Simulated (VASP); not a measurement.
# HfZrS3 (Pm-3m) in VASP: further runs

Runs on HfZrS3. Level: PBE. Tasks: single point, relaxation of cell and atoms.

Everything below comes from runs of VASP 6.6.1. Logs are shortened: lines on timing, memory, paths and dates and some standing lists are left out, and cuts for length are marked.

### Step 1. The cell of the first run

The structure is cubic, space group Pm-3m (No. 221). Conventional cell: a = 4.733 Å, b = 4.733 Å, c = 4.733 Å, α = 90.00°, β = 90.00°, γ = 90.00°. Within 3.1 Å of Zr (site symmetry m-3m) lie 6 S at 2.37 Å. Within 4.4 Å of Hf (site symmetry m-3m) lie 12 S at 3.35 Å and 8 Zr at 4.10 Å. S (site symmetry 4/mmm) has 2 Zr at 2.37 Å within 3.1 Å.

The cell was built from a structure type or drawn by symmetry, and may not be a known phase.

### Step 2. Single point, PBE

Contents of INCAR:

```
  ALGO = Normal
  EDIFF = 1E-6
  ENCUT = 520
  GGA = PE
  ISIF = 2
  ISMEAR = 0
  LASPH = T
  LCHARG = F
  LREAL = F
  LWAVE = F
  NBANDS = 28
  NELM = 60
  PREC = Accurate
  SIGMA = 0.1
```

Contents of KPOINTS:

```
k-points
0
Gamma
  4 4 4
```

Contents of POSCAR:

```
HfZrS3
1.0
    4.7325073100      0.0000000000      0.0000000000
    0.0000000000      4.7325073100      0.0000000000
    0.0000000000      0.0000000000      4.7325073100
Zr Hf S
1 1 3
Direct
    0.5000000000      0.5000000000      0.5000000000
    0.0000000000      0.0000000000      0.0000000000
    0.0000000000      0.5000000000      0.5000000000
    0.5000000000      0.5000000000      0.0000000000
    0.5000000000      0.0000000000      0.5000000000
```

Potentials or basis: VASP PAW PBE potentials, release 64 (Zr_sv, Hf_pv, S).

Launch:

```sh
> cat potpaw_PBE.64/Zr_sv/POTCAR potpaw_PBE.64/Hf_pv/POTCAR potpaw_PBE.64/S/POTCAR > POTCAR
> mpirun -np 1 vasp_std > vasp.out
```

OUTCAR:

```text
EDIFF = 1E-6
   ENCUT = 520
   GGA = PE
   ISIF = 2
   ISMEAR = 0
   LASPH = T
   LREAL = F
   NELM = 60
   PREC = Accurate

 ion  position               nearest neighbor table
   1  0.500  0.500  0.500-   3 2.37   4 2.37   5 2.37   4 2.37   5 2.37   3 2.37
   2  0.000  0.000  0.000-
   3  0.000  0.500  0.500-   1 2.37   1 2.37
   4  0.500  0.500  0.000-   1 2.37   1 2.37
   5  0.500  0.000  0.500-   1 2.37   1 2.37

  LATTYP: Found a simple cubic cell.
 ALAT       =     4.7325073100

  Lattice vectors:

 A1 = (   4.7325073100,   0.0000000000,   0.0000000000)
 A2 = (   0.0000000000,   4.7325073100,   0.0000000000)
 A3 = (   0.0000000000,   0.0000000000,   4.7325073100)

Analysis of symmetry for initial positions (statically):
=====================================================================
 Subroutine PRICEL returns:
 Original cell was already a primitive cell.

 Routine SETGRP: Setting up the symmetry group for a
 simple cubic supercell.

 Subroutine GETGRP returns: Found 48 space group operations
 (whereof 48 operations were pure point group operations)
 out of a pool of 48 trial point group operations.

The static configuration has the point symmetry O_h .

Analysis of symmetry for dynamics (positions and initial velocities):
=====================================================================
 Subroutine PRICEL returns:
 Original cell was already a primitive cell.

 Routine SETGRP: Setting up the symmetry group for a
 simple cubic supercell.

 Subroutine GETGRP returns: Found 48 space group operations
 (whereof 48 operations were pure point group operations)
 out of a pool of 48 trial point group operations.

The dynamic configuration has the point symmetry O_h .

 Subroutine INISYM returns: Found 48 space group operations
 (whereof 48 operations are pure point group operations),
 and found     1 'primitive' translations

----------------------------------------------------------------------------------------

                                     Primitive cell

  volume of cell :     105.9922

  direct lattice vectors                    reciprocal lattice vectors
     4.732507310  0.000000000  0.000000000     0.211304481  0.000000000  0.000000000
     0.000000000  4.732507310  0.000000000     0.000000000  0.211304481  0.000000000
     0.000000000  0.000000000  4.732507310     0.000000000  0.000000000  0.211304481

  length of vectors
     4.732507310  4.732507310  4.732507310     0.211304481  0.211304481  0.211304481

  position of ions in fractional coordinates (direct lattice)
     0.500000000  0.500000000  0.500000000
     0.000000000  0.000000000  0.000000000
     0.000000000  0.500000000  0.500000000
     0.500000000  0.500000000  0.000000000
     0.500000000  0.000000000  0.500000000

  ion indices of the primitive-cell ions
   primitive index   ion index
                 1           1
                 2           2
                 3           3
                 4           4
                 5           5

----------------------------------------------------------------------------------------

 KPOINTS: k-points

Automatic generation of k-mesh.
 Grid dimensions read from file:
 generate k-points for:    4    4    4

 Generating k-lattice:

  Cartesian coordinates                     Fractional coordinates (reciprocal lattice)
     0.052826120  0.000000000  0.000000000     0.250000000  0.000000000  0.000000000
     0.000000000  0.052826120  0.000000000     0.000000000  0.250000000  0.000000000
     0.000000000  0.000000000  0.052826120     0.000000000  0.000000000  0.250000000

  Length of vectors
     0.052826120  0.052826120  0.052826120

  Shift w.r.t. Gamma in fractional coordinates (k-lattice)
     0.000000000  0.000000000  0.000000000

 Subroutine IBZKPT returns following result:
 ===========================================

 Found     10 irreducible k-points:

 Following reciprocal coordinates:
            Coordinates               Weight
  0.000000  0.000000  0.000000      1.000000
  0.250000  0.000000  0.000000      6.000000
  0.500000  0.000000  0.000000      3.000000
  0.250000  0.250000  0.000000     12.000000
  0.500000  0.250000  0.000000     12.000000
  0.500000  0.500000  0.000000      3.000000
  0.250000  0.250000  0.250000      8.000000
  0.500000  0.250000  0.250000     12.000000
  0.500000  0.500000  0.250000      6.000000
  0.500000  0.500000  0.500000      1.000000
   k-points           NKPTS =     10   k-points in BZ     NKDIM =     10   number of bands    NBANDS=     28
   number of dos      NEDOS =    301   number of ions     NIONS =      5
   total plane-waves  NPLWV =  46656
   dimension x,y,z NGX =    36 NGY =   36 NGZ =   36
   dimension x,y,z NGXF=    72 NGYF=   72 NGZF=   72
   ions per type =               1   1   3
   NGX,Y,Z   is equivalent  to a cutoff of  12.65, 12.65, 12.65 a.u.
   NGXF,Y,Z  is equivalent  to a cutoff of  25.29, 25.29, 25.29 a.u.
 SYSTEM =  unknown system
   PREC   = accura    normal or accurate (medium, high low for compatibility)
   ISTART =      0    job   : 0-new  1-cont  2-samecut
   ICHARG =      2    charge: 1-file 2-atom 10-const
   ISPIN  =      1    spin polarized calculation?
   LNONCOLLINEAR =      F non collinear calculations
   LSORBIT =      F    spin-orbit coupling
   LASPH  =      T    aspherical Exc in radial PAW
   ENCUT  =  520.0 eV  38.22 Ry    6.18 a.u.   8.80  8.80  8.80*2*pi/ulx,y,z
   NELM   =     60;   NELMIN=  2; NELMDL= -5     # of ELM steps
   EDIFF  = 0.1E-05   stopping-criterion for ELM
   LREAL  =      F    real-space projection
   EDIFFG = 0.1E-04   stopping-criterion for IOM
   NSW    =      0    number of steps for IOM
   IBRION =     -1    ionic relax: 0-MD 1-quasi-New 2-CG
   NFREE  =      0    steps in history (QN), initial steepest desc. (CG)
   ISIF   =      2    stress and relaxation
   ISYM   =      2    0-nonsym 1-usesym 2-fastsym
   POTIM  = 0.5000    time-step for ionic-motion
   TEBEG  =    0.0;   TEEND  =   0.0 temperature during run
   PSTRESS=    0.0 pullay stress
   NELECT =      40.0000    total number of electrons
   NUPDOWN=      -1.0000    fix difference up-down
   EMIN   =  10.00;   EMAX   =-10.00  energy-range for DOS
   EFERMI =   0.00;   METHOD = LEGACY
   ISMEAR =     0;   SIGMA  =   0.10  broadening in eV -4-tet -1-fermi 0-gaus
   EFERMI_NEDOS =   21; number of points for ismear=-14 and -15
   IALGO  =     38    algorithm
   IMIX   =      4    mixing-type and parameters
     AMIX     =   0.40;   BMIX     =  1.00
     AMIX_MAG =   1.60;   BMIX_MAG =  1.00
  volume/ion in A,a.u.               =      21.20       143.05
  Fermi-wavevector in a.u.,A,eV,Ry     =   1.183051  2.235643 19.042852  1.399610
  Thomas-Fermi vector in A             =   2.319293
   LORBIT       =      0    0 simple, 1 ext, 2 COOP (PROOUT), +10 PAW based schemes
   GGA     = PE    functional components
   LHFCALC =     F    Hartree Fock is set to
   AEXX    =    0.0000 exact exchange contribution
   IVDW    =     0    specifies the selected vdW correction
   LEPSILON=     F    determine dielectric tensor
   LRPA    =     F    only Hartree local field effects (RPA)
 non-spin polarized calculation
 Gauss-broadening in eV      SIGMA  =   0.10
  energy-cutoff  :      520.00
  volume of cell :      105.99
 maximum number of plane-waves:      2897
 NGX is ok and might be reduce to    36
   NGX = 17   NGY = 17   NGZ = 17

 number of electron      40.0000009 magnetization

 Free energy of the ion-electron system (eV)
  ---------------------------------------------------
  ext. energy  EPLUGINS =         0.00000000
  ---------------------------------------------------
  free energy    TOTEN  =       -32.37850637 eV

  energy without entropy =      -32.34707301  energy(sigma->0) =      -32.36278969

 E-fermi :   6.6775     XC(G=0): -10.2829

 val. band max:        6.6525095174   @ k =   0.2500   0.2500   0.2500
 cond. band min:       6.7150790944   @ k =   0.5000   0.0000   0.0000
 fundamental gap:      0.0625695770
 Fermi energy:         6.6775382899

 k-point     1 :       0.0000    0.0000    0.0000
  band No.  band energies     occupation
      1     -42.5253      2.00000
      2     -26.6238      2.00000
      3     -26.6238      2.00000
      4     -26.6238      2.00000
      5     -20.8060      2.00000
      6     -20.8060      2.00000
[... 20 lines left out ...]
     27       7.6383      0.00000
     28       7.6383      0.00000

 k-point     2 :       0.2500    0.0000    0.0000
  band No.  band energies     occupation
      1     -42.5248      2.00000
      2     -26.6255      2.00000
      3     -26.6236      2.00000
      4     -26.6236      2.00000
      5     -20.8348      2.00000
      6     -20.8053      2.00000
[... 20 lines left out ...]
     27       8.3329      0.00000
     28       8.3329      0.00000

 k-point     3 :       0.5000    0.0000    0.0000
  band No.  band energies     occupation
      1     -42.5244      2.00000
      2     -26.6272      2.00000
      3     -26.6235      2.00000
      4     -26.6235      2.00000
      5     -20.8634      2.00000
      6     -20.8047      2.00000
[... 20 lines left out ...]
     27       9.2368      0.00000
     28       9.2722      0.00000

 k-point     4 :       0.2500    0.2500    0.0000
  band No.  band energies     occupation
      1     -42.5244      2.00000
      2     -26.6253      2.00000
      3     -26.6253      2.00000
      4     -26.6235      2.00000
      5     -20.8342      2.00000
      6     -20.8337      2.00000
[... 20 lines left out ...]
     27       8.2619      0.00000
     28       9.2244      0.00000

 k-point     5 :       0.5000    0.2500    0.0000
  band No.  band energies     occupation
      1     -42.5239      2.00000
      2     -26.6270      2.00000
      3     -26.6252      2.00000
      4     -26.6233      2.00000
      5     -20.8623      2.00000
      6     -20.8331      2.00000
[... 20 lines left out ...]
     27       9.3191      0.00000
     28      10.0756      0.00000

 k-point     6 :       0.5000    0.5000    0.0000
  band No.  band energies     occupation
      1     -42.5235      2.00000
      2     -26.6269      2.00000
      3     -26.6269      2.00000
      4     -26.6232      2.00000
      5     -20.8612      2.00000
      6     -20.8612      2.00000
[... 20 lines left out ...]
     27       9.4773      0.00000
     28      10.1323      0.00000

 k-point     7 :       0.2500    0.2500    0.2500
  band No.  band energies     occupation
      1     -42.5239      2.00000
      2     -26.6252      2.00000
      3     -26.6251      2.00000
      4     -26.6251      2.00000
      5     -20.8335      2.00000
      6     -20.8331      2.00000
[... 20 lines left out ...]
     27       8.7281      0.00000
     28       9.0961      0.00000

 k-point     8 :       0.5000    0.2500    0.2500
  band No.  band energies     occupation
      1     -42.5235      2.00000
      2     -26.6268      2.00000
      3     -26.6250      2.00000
      4     -26.6250      2.00000
      5     -20.8614      2.00000
      6     -20.8324      2.00000
[... 20 lines left out ...]
     27       9.4716      0.00000
     28       9.6303      0.00000

 k-point     9 :       0.5000    0.5000    0.2500
  band No.  band energies     occupation
      1     -42.5230      2.00000
      2     -26.6266      2.00000
      3     -26.6266      2.00000
      4     -26.6248      2.00000
      5     -20.8605      2.00000
      6     -20.8605      2.00000
[... 20 lines left out ...]
     27       9.2212      0.00000
     28      10.0238      0.00000

 k-point    10 :       0.5000    0.5000    0.5000
  band No.  band energies     occupation
      1     -42.5226      2.00000
      2     -26.6264      2.00000
      3     -26.6264      2.00000
      4     -26.6264      2.00000
      5     -20.8599      2.00000
      6     -20.8599      2.00000
[... 20 lines left out ...]
     27       9.8498      0.00000
     28       9.8498      0.00000

------------------------ aborting loop because EDIFF is reached ----------------------------------------

  FORCE on cell =-STRESS in cart. coord.  units (eV):
  Direction    XX          YY          ZZ          XY          YZ          ZX
  --------------------------------------------------------------------------------------
  -------------------------------------------------------------------------------------
  Total        4.9993224      4.9993224      4.9993224     -0.0000000      0.0000000     -0.0000000
  in kB       75.5697263     75.5697263     75.5697263     -0.0000000      0.0000000     -0.0000000
  external PRESSURE =      75.5697263 kB  Pullay stress =       0.0000000 kB

 VOLUME and BASIS-vectors are now :
 -----------------------------------------------------------------------------
  energy-cutoff  :      520.00
  volume of cell :      105.99
      direct lattice vectors                 reciprocal lattice vectors
     4.732507310  0.000000000  0.000000000     0.211304481  0.000000000  0.000000000
     0.000000000  4.732507310  0.000000000     0.000000000  0.211304481  0.000000000
     0.000000000  0.000000000  4.732507310     0.000000000  0.000000000  0.211304481

 POSITION                                       TOTAL-FORCE (eV/Angst)
 -----------------------------------------------------------------------------------
      2.36625      2.36625      2.36625         0.000000      0.000000      0.000000
      0.00000      0.00000      0.00000         0.000000      0.000000      0.000000
      0.00000      2.36625      2.36625         0.000000      0.000000      0.000000
      2.36625      2.36625      0.00000         0.000000      0.000000      0.000000
      2.36625      0.00000      2.36625         0.000000      0.000000      0.000000
 -----------------------------------------------------------------------------------
    total drift:                                0.000000      0.000000      0.000000

  FREE ENERGIE OF THE ION-ELECTRON SYSTEM (eV)
  ---------------------------------------------------
  free  energy   TOTEN  =       -32.3785063749 eV

  energy  without entropy=      -32.3470730070  energy(sigma->0) =      -32.36278969
```

Run time: 24 s. Hardware: 1 thread of Intel Xeon Platinum 8488C (Sapphire Rapids), shared host; peak memory 0.21 GiB.

What came out:

| Item | Value |
| --- | --- |
| Free energy | -32.3785 eV |
| Pressure | 7.6 GPa |
| Band gap on the k mesh | zero (bands 20 and 21 overlap by 1.53 eV) |

Caveat: the cell stands under pressure; spin-orbit coupling is left out, which moves the levels of the heavy elements.

### Step 3. Single point, PBE

This run uses another cell than the first one, of 23.03 Å³/atom.

Contents of INCAR:

```
PREC = Accurate
ENCUT = 520
EDIFF = 1E-6
ISMEAR = 0
SIGMA = 0.1
LREAL = False
LASPH = True
NELM = 80
ALGO = Normal
ISIF = 2
LWAVE = False
LCHARG = False
GGA = PE
NBANDS = 28
```

Contents of KPOINTS:

```
regular mesh
0
Gamma
  4 4 4
```

POSCAR, as its differences from that of step 2:

```diff
@@ -2,5 +2,5 @@
 1.0
-    4.7325073100      0.0000000000      0.0000000000
-    0.0000000000      4.7325073100      0.0000000000
-    0.0000000000      0.0000000000      4.7325073100
+    4.8650080051      0.0000000000      0.0000000000
+    0.0000000000      4.8650080051      0.0000000000
+    0.0000000000      0.0000000000      4.8650080051
 Zr Hf S
```

Potentials or basis: VASP PAW PBE potentials, release 64 (Zr_sv, Hf_pv, S).

Launch:

```sh
> cat potpaw_PBE.64/Zr_sv/POTCAR potpaw_PBE.64/Hf_pv/POTCAR potpaw_PBE.64/S/POTCAR > POTCAR
> mpirun -np 1 vasp_std > vasp.out
```

It took 29 s on 1 thread of Intel Xeon Platinum 8488C (Sapphire Rapids), shared host; peak memory 0.21 GiB.

It converged, with:

| Quantity | Value |
| --- | --- |
| Free energy | -32.5736 eV |
| Pressure | -0.2 GPa |
| Band gap on the k mesh | zero (bands 20 and 21 overlap by 1.25 eV) |

Levels at points of the mesh, in eV from the Fermi level:
| k point | band 17 | band 18 | band 19 | band 20 | band 21 | band 22 | band 23 | band 24 |
| --- | --- | --- | --- | --- | --- | --- | --- | --- |
| (0.00, 0.00, 0.00) | -1.58 | -1.58 | -1.58 | -1.32 | -0.92 | -0.92 | -0.92 | -0.47 |
| (0.50, 0.00, 0.00) | -3.47 | -1.93 | -1.93 | -0.28 | 0.06 | 0.33 | 1.11 | 1.41 |
| (0.50, 0.50, 0.00) | -3.44 | -2.96 | -1.40 | 0.02 | 0.45 | 0.97 | 1.13 | 1.14 |
| (0.50, 0.50, 0.50) | -1.41 | -1.09 | -1.09 | -1.09 | 0.20 | 0.20 | 0.20 | 0.56 |

Caveat: spin-orbit coupling is left out, which moves the levels of the heavy elements.

### Step 4. Relaxation of cell and atoms, PBE

Contents of INCAR:

```
  PREC = Accurate
  ENCUT = 600
  EDIFF = 1E-6
  ISMEAR = 0
  SIGMA = 0.1
  LREAL = False
  LASPH = True
  NELM = 60
  ALGO = Normal
  ISIF = 3
  LWAVE = False
  LCHARG = False
  GGA = PE
  IBRION = 2
  NSW = 90
  EDIFFG = -0.04
```

KPOINTS is that of step 3.

POSCAR, as its differences from that of step 3:

```diff
@@ -2,5 +2,5 @@
 1.0
-    4.8650080051      0.0000000000      0.0000000000
-    0.0000000000      4.8650080051      0.0000000000
-    0.0000000000      0.0000000000      4.8650080051
+    4.7325073100      0.0000000000      0.0000000000
+    0.0000000000      4.7325073100      0.0000000000
+    0.0000000000      0.0000000000      4.7325073100
 Zr Hf S
```

Launch:

```sh
> cat potpaw_PBE.64/Zr_sv/POTCAR potpaw_PBE.64/Hf_pv/POTCAR potpaw_PBE.64/S/POTCAR > POTCAR
> mpirun -np 1 vasp_std > vasp.out
```

Wall time 74 s (1 thread of Intel Xeon Platinum 8488C (Sapphire Rapids), shared host); peak memory 0.26 GiB.

Results (log left out):

```
Free energy                           : -32.5578 eV
Relaxed volume                        : 23.00 Å³/atom
Relaxed cell                          : a = 4.863 Å, b = 4.863 Å, c = 4.863 Å, α = 90.00°, β = 90.00°, γ = 90.00°
Space group after relaxing (to 0.1 Å) : Pm-3m (No. 221)
Energy gained by relaxing             : 39.4 meV/atom
Ionic steps                           : 3
Pressure after relaxing               : 0.0 GPa
```

The path:
```tsv
step	energy change (eV)	largest force (eV/Å)	pressure (GPa)	volume (Å³)
1	0.0000	0.0000	7.64	105.99
2	-0.0965	0.0000	-4.17	122.27
3	-0.1970	0.0000	-0.02	114.98
```

Final structure:
```
CELL_PARAMETERS angstrom
4.86270 0.00000 0.00000
0.00000 4.86270 0.00000
0.00000 0.00000 4.86270
ATOMIC_POSITIONS crystal
Zr 0.50000 0.50000 0.50000
Hf 0.00000 0.00000 0.00000
S 0.00000 0.50000 0.50000
S 0.50000 0.50000 0.00000
S 0.50000 0.00000 0.50000
```

Levels at points of the mesh, in eV from the Fermi level:
| k point | band 18 | band 19 | band 20 | band 21 | band 22 | band 23 |
| --- | --- | --- | --- | --- | --- | --- |
| (0.00, 0.00, 0.00) | -1.58 | -1.58 | -1.32 | -0.93 | -0.93 | -0.93 |
| (0.50, 0.00, 0.00) | -1.93 | -1.93 | -0.28 | 0.05 | 0.32 | 1.11 |
| (0.50, 0.50, 0.00) | -2.96 | -1.41 | 0.01 | 0.44 | 0.98 | 1.13 |
| (0.50, 0.50, 0.50) | -1.09 | -1.09 | -1.09 | 0.20 | 0.20 | 0.20 |

Caveat: the highest band isn't always empty, so the run may have too few bands; spin-orbit coupling is left out, which moves the levels of the heavy elements.

### Step 5. The runs side by side

| task | cell | cutoff (eV) | gap on the mesh (eV) | pressure (GPa) |
| --- | --- | --- | --- | --- |
| single point | a = 4.733 Å, 5 atoms | 520 | none | 7.6 |
| single point | a = 4.865 Å, 5 atoms | 520 | none | -0.2 |
| relaxation of cell and atoms | relaxed from a = 4.733 Å, 5 atoms | 600 | - | 0.0 |

Alike in all rows: level PBE; potentials or basis VASP PAW PBE potentials, release 64 (Zr_sv, Hf_pv, S); no spin polarisation; k mesh 4 × 4 × 4; smearing gaussian 0.1 eV.

Caveats: spin-orbit coupling is left out, which moves the levels of the heavy elements; the cell stands under pressure (at least some runs); the highest band isn't always empty, so the run may have too few bands (at least some runs).

Absolute energies hang on the potentials; compare differences alone.

The «fundamental gap» in VASP's log is the distance between the sampled levels on either side of the Fermi energy, which even a metal has on a finite mesh.

Follow-up:

There is a warning in the output of one of the VASP runs behind these results (HfZrS3, PBE, 4×4×4 mesh):

```
Your highest band is occupied at some k-points! Unless you are
performing a calculation for an insulator or semiconductor, without
unoccupied bands, you have included TOO FEW BANDS!! Please increase
the parameter NBANDS in file INCAR to ensure that the highest band
is unoccupied at all k-points. It is always recommended to include
a few unoccupied bands to accelerate the convergence of
molecular-dynamics runs (even for insulators or semiconductors),
since the presence of unoccupied bands improves wavefunction
prediction and helps to suppress 'band-crossings'.
```

With 24 bands the highest one wasn't always empty. A run without an empty band can't tell whether further states should be occupied, and if they should, its results are off.

The run was repeated with this line in the INCAR, all else as before:

```
NBANDS = 34
```

The warning no longer appears.

|  | first run | second run |
| --- | --- | --- |
| energy per atom, σ → 0 (eV) | -6.5073 | -6.5104 |
| relaxed volume per atom (Å³) | 23.00 | 22.98 |
| relaxed length of the first cell vector (Å) | 4.863 | 4.861 |

With the change the energy per atom falls by 0.0031 eV. As far as this setting goes, the second run's values are the better ones. The other settings and the input cell are as before, and weren't tested.

Both runs used VASP 6.6.1, the later one in a build with local bug fixes that don't change this comparison. The second took 70 s on one core of an Intel Xeon 6975P-C, on a shared host.
